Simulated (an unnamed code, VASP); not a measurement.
# HfSeS in two plane-wave programs, part 3 of 3

Wanted: the spread between two codes on one cell, functional and k mesh. The cell is taken from a series of runs on this material, whose earlier steps may have relaxed, scaled, displaced or heated it; both programs get it as it stands.

VASP 6.6.1 and the unnamed code.

So far: The structure; the unnamed code: zone-centre phonons, LDA, pair 1; VASP: zone-centre phonons, LDA, pair 1; Differences.

## Step 5: VASP: zone-centre phonons, LDA, pair 2

Level of this step: LDA; plane waves and PAW (Hf_pv, S, Se) (VASP).

Second derivatives magnify differences that forces hide, and they need a tight electronic threshold.

The input, INCAR:

```
SYSTEM = HfSeS
PREC = Accurate
ENCUT = 500
EDIFF = 1E-08
NELM = 120
ISMEAR = 0
SIGMA = 0.02
LREAL = .FALSE.
ALGO = Normal
GGA = CA
NBANDS = 17
LASPH = .TRUE.
LORBIT = 11
LWAVE = .FALSE.
LCHARG = .FALSE.
ISIF = 2
LDIPOL = .TRUE.
IDIPOL = 3
DIPOL = 0.5 0.5 0.332
LVHAR = .TRUE.
IBRION = 8
GGA_COMPAT = .FALSE.
EFERMI = MIDGAP
NELMDL = -8
KPAR = 2
```

The input, POSCAR:

```
HfSeS
1.0
    3.5105013894      0.0000000000      0.0000000000
   -1.7552506947      3.1342096735      0.0000000000
    0.0000000000      0.0000000000     30.0000000000
Hf S Se
1 1 1
Direct
    0.0004955819      0.0009911639      0.3347436275
    0.3305367273      0.6610734546      0.3816910818
    0.6689676908      0.3379353816      0.2802319573
```

The input, KPOINTS:

```
Automatic mesh
0
Gamma
12 12 1
0 0 0
```

The projector-augmented-wave data sets are Hf_pv, S and Se (LDA family, release 64).

Command:

```console
> mpirun -np 2 vasp_std
```

Numbers of over 12 decimals in the logs are rounded to 6 here.

Log:

```text
[... set-up lines as in an earlier step ...]
 entering main loop
       N       E                     dE             d eps       ncg     rms          rms(c)
DAV:   1     0.110571988103E+03    0.11057E+03   -0.90577E+03  1806   0.889E+02
DAV:   2    -0.112243845528E+02   -0.12180E+03   -0.11852E+03  1978   0.166E+02
DAV:   3    -0.250244318109E+02   -0.13800E+02   -0.13753E+02  2065   0.566E+01
DAV:   4    -0.252400524718E+02   -0.21562E+00   -0.21516E+00  2088   0.862E+00
[...]
DAV:  29    -0.237744318363E+02   -0.46610E-07    0.31257E-10  1660   0.607E-05    0.717E-05
DAV:  30    -0.237744318659E+02   -0.29584E-07    0.35788E-10  1416   0.363E-05    0.113E-05
DAV:  31    -0.237744318725E+02   -0.66075E-08    0.44498E-10  1399   0.157E-05
   1 F= -.23774432E+02 E0= -.23774432E+02  d E =-.442534E-12
 Linear response reoptimize wavefunctions to high precision
DAV:   1    -0.237744318764E+02   -0.39201E-08    0.44614E-10  1497   0.140E-05
DAV:   2    -0.237744318764E+02    0.39108E-10    0.45668E-10  1293   0.414E-06
 Linear response DOF=           9
 Linear response progress:
[...]
RMM:  10    -0.790224519590E-01    0.18410E-06   -0.16887E-08  2623   0.210E-04    0.114E-04
RMM:  11    -0.790223111010E-01    0.14086E-06   -0.28121E-08  2762   0.970E-05    0.725E-05
RMM:  12    -0.790223210414E-01   -0.99404E-08   -0.12582E-08  2620   0.478E-05    0.123E-05
 first order change of Fermi-energy  -0.53674E-01
 force on displaced ion       3 direction 2 :  -0.000  -3.741   0.386
 Linear response progress:
  Degree of freedom:   9/  9
       N       E                     dE             d eps       ncg     rms          rms(c)
RMM:   1    -0.141371020776E+00   -0.14137E+00   -0.30820E-02  3775   0.179E+00
RMM:   2    -0.116613148755E+00    0.24758E-01   -0.92516E-03  2647   0.527E-01    0.605E-01
RMM:   3    -0.114533400536E+00    0.20797E-02   -0.58209E-03  2431   0.273E-01    0.378E-01
RMM:   4    -0.114426967615E+00    0.10643E-03   -0.55187E-04  2288   0.109E-01    0.160E-01
[...]
RMM:  27    -0.114863994495E+00   -0.44787E-08    0.19798E-07  1995   0.640E-05    0.436E-07
RMM:  28    -0.114863995836E+00   -0.13411E-08    0.19752E-07  1722   0.639E-05    0.134E-07
RMM:  29    -0.114863995722E+00    0.11447E-09    0.19947E-07  1675   0.639E-05    0.472E-08
 first order change of Fermi-energy  -0.84256E+00
 force on displaced ion       3 direction 3 :   0.000   0.382 -10.293
 Linear response finished
```

OUTCAR, selected parts (step 5):

```text
  Total        1.7657968      0.2874477     -0.0577809      0.0000000     -0.0021419      0.0000000
  in kB        8.5710269      1.3952465     -0.2804637      0.0000000     -0.0103965      0.0000000
  external PRESSURE =       3.2286032 kB  Pullay stress =       0.0000000 kB

 POSITION                                       TOTAL-FORCE (eV/Angst)
 -----------------------------------------------------------------------------------
     -0.00000      0.00311     10.04231        -0.000000     -0.001012      0.021618
      0.00000      2.07194     11.45073         0.000000     -0.000190     -0.025791
      1.75525      1.05916      8.40696         0.000000      0.001202      0.004173
 -----------------------------------------------------------------------------------
    total drift:                               -0.000000      0.000023     -0.000085

[... 2 further parts left out ...]
```

## Step 6: unnamed code: zone-centre phonons, LDA, pair 2

The same cell, functional (in two slightly different forms), mesh and smearing now go to the unnamed code, which takes its cutoff from its data sets.

The cell is taken from a series of runs on this material, whose earlier steps may have relaxed, scaled, displaced or heated it; both programs get it as it stands.

The input, input.yaml:

```yaml
crystal:
  lattice:
    - [3.5105013894, 0.0, 0.0]
    - [-1.7552506947, 3.1342096735, 0.0]
    - [0.0, 0.0, 30.0]
  atoms:
    - { symbol: Hf, position: [0.0004955819, 0.0009911639, 0.3347436275] }
    - { symbol: S, position: [0.3305367273, 0.6610734546, 0.3816910818] }
    - { symbol: Se, position: [0.6689676908, 0.3379353816, 0.2802319573] }
  periodic: [true, true, false]
kpoints:
  mp_grid: { grid: [12, 12, 1] }
hamiltonian:
  xc: lda
  pseudopotentials: { kind: paw, paw: { folder: soft_1 }, xc_functional: pbe }
scf:
  occupations: { method: gaussian, width: 0.02 }
output:
  eigenvalues: true
phonons:
  method: dfpt
```

Command:

```console
> dft run input.yaml --threads 8 --pin off --max-ram 16384MiB --backend cpu --events-out ev --progress --plain --runs-dir out
```

Log:

```text
zone centre: on kpoints.mp_grid the ground state, and the responses unless they are solved on pairs of k-points, stand on 43 of the mesh's 144 k-points, reduced under 2 symmetry operations, with k and −k counted as one. Each operation leaves every solved displacement unchanged or reverses it
[...]
Crystal: 3 atoms, lattice volume = 330.079 Å³
[...]
k-point 2: bands = [... 20 lower, -8.4561, -7.6594, -6.8033, -6.2236, -4.5687, -3.2588, -3.1279, -1.4773, ... 1 higher]
  k-point 42: bands = [... 20 lower, -9.0362, -8.4415, -8.3293, -7.5094, -3.7920, -3.3423, -1.6987, -1.1251, ... 1 higher]
[...]
ASR residual: 3.638e-5 → 0.000e0 eV/Å²; symmetrization residual: 4.336e-6 eV/Å²
  ASR residual per site (eV/Å²): 5.05e-6 3.64e-5 2.81e-5
  Γ frequencies (cm⁻¹): 0.00 0.00 0.00 104.32 107.23 228.09 231.55 232.06 321.99
[...]
[key lines of the parts left out:]
SCF converged after 15 iterations
Free energy (F): -21734.476878 eV
Fermi energy:    -5.447891 eV
```

The job ended after 72 s (8 threads of Arm Neoverse V1, shared host; peak memory 1.8 GiB).

## Step 7: Comparison

What differs besides the data sets and the points named for the pairs above, as far as they apply: the data sets hold 48 valence electrons in the unnamed code (on its PAW soft_1 files) and 22 in VASP. Total energies have different zeros and are not compared.

The two programs side by side:

```tsv
quantity	unnamed code	VASP	difference
frequency 1 of the sorted lists (cm⁻¹)	0.0	-20.0	+20.0
```

That frequency is where the two lists differ most. Here are all the zone-centre modes by rising frequency (cm⁻¹; imaginary ones negative). Three are rigid translations and should lie at zero:

```tsv
program	modes
unnamed code	0.0, 0.0, 0.0, 104.3, 107.2, 228.1, 231.6, 232.1, 322.0
VASP	-20.0, -0.1, -0.1, 104.8, 107.5, 228.8, 231.4, 232.0, 315.8
```

Not compared: the zone-centre modes one by one (VASP has an acoustic mode far from zero). Where the cell holds vacuum, a pressure given here is an average over it and none of the material.

## Step 8: Summary of results

* difference in frequency 1 of the sorted lists (zone-centre phonons, LDA, pair 1): 20 cm⁻¹
* difference in frequency 1 of the sorted lists (zone-centre phonons, LDA, pair 2): 20 cm⁻¹

What this shows: The difference in frequency 1 of the sorted lists is 20 cm⁻¹ (zone-centre phonons, LDA, pair 1). The data sets hold unlike numbers of valence electrons (48 in the unnamed code and 22 in VASP), so part of the differences may come from the potentials. What causes the difference of the zone-centre phonons, LDA, pair 1 pair stays open here. What causes the difference of the zone-centre phonons, LDA, pair 2 pair stays open here. How closely two codes agree says nothing of how well the functional describes the real material.

## A fault in the set-up: the dipole correction in a response run

Step 3, named below, is in an earlier part.

The input of VASP's phonon run in step 5 combines linear response (IBRION = 8) with the dipole correction (LDIPOL). VASP doesn't warn of that, but in this version the combination can spoil the modes that move atoms along the normal. The modes show it: a free slab can be moved in any direction at no cost, so three of them must be zero, yet only two lie within 10 cm⁻¹ of zero.

The rerun leaves the dipole correction out. Changes to INCAR:

```diff
-LDIPOL = .TRUE.
-IDIPOL = 3
-DIPOL = 0.5 0.5 0.332
-LVHAR = .TRUE.
-KPAR = 2
+KPAR = 8
```

KPAR shares the k points among the ranks. Before and after:

| run | LDIPOL |
| --- | --- |
| first run | on |
| rerun | off |
| finite displacements | on |

The modes in cm⁻¹, with imaginary ones negative and each column sorted, so that a row need not be the same vibration throughout:

| no. | first run | rerun | finite displacements | unnamed code, unchanged |
| --- | --- | --- | --- | --- |
| 1 | -20.0 | -0.1 | -0.1 | 0.0 |
| 2 | -0.1 | -0.1 | -0.1 | 0.0 |
| 3 | -0.1 | 0.0 | 0.0 | 0.0 |
| 4 | 104.8 | 104.8 | 104.8 | 104.3 |
| 5 | 107.5 | 107.5 | 107.6 | 107.2 |
| 6 | 228.8 | 228.5 | 228.6 | 228.1 |
| 7 | 231.4 | 231.4 | 231.4 | 231.6 |
| 8 | 232.0 | 232.0 | 231.9 | 232.1 |
| 9 | 315.8 | 322.7 | 323.1 | 322.0 |

Finite displacements (IBRION = 6) are an independent check, and do work with the dipole correction. Row by row, the rerun and that check differ by at most 0.5 cm⁻¹. The first run was on 2 MPI ranks of AMD EPYC 9R45 (Zen 5), shared host. The new runs used another build of VASP 6.6.1, on 8 MPI ranks of AMD EPYC (Zen 4) in a virtual machine, shared host.

Other runs of this study shared this setting, and were rerun too (modes are numbered from the lowest):

| run | quantity | first | rerun |
| --- | --- | --- | --- |
| LDA phonon run, first cell vector 3.547 Å (step 3) | mode 1 (cm⁻¹) | -19.8 | -0.3 |
|  | mode 9 (cm⁻¹) | 318.9 | 325.9 |

Row by row, the first run and the rerun differ most at no. 1 (-20.0 against -0.1 cm⁻¹) and no. 9 (315.8 against 322.7 cm⁻¹). Row by row, the rerun and the unnamed code differ by at most 0.7 cm⁻¹. The new values replace the first ones. The other numbers above are still those of the first settings.

[Lines on the potential files, build, host, timing and source positions are cut from VASP's logs without a mark.]

[Logs are printed without paths, hosts, clocks, repeated set-up lines and the standing remarks that a program may print on its own settings, such as how far it seeks lower states.]

[Hosts, paths, dates, database ids (printed as entryN), source tags and the programs' standing remarks are cut or masked in the printed files.]

[VASP runs that did not converge can be left out without a line of their own.]
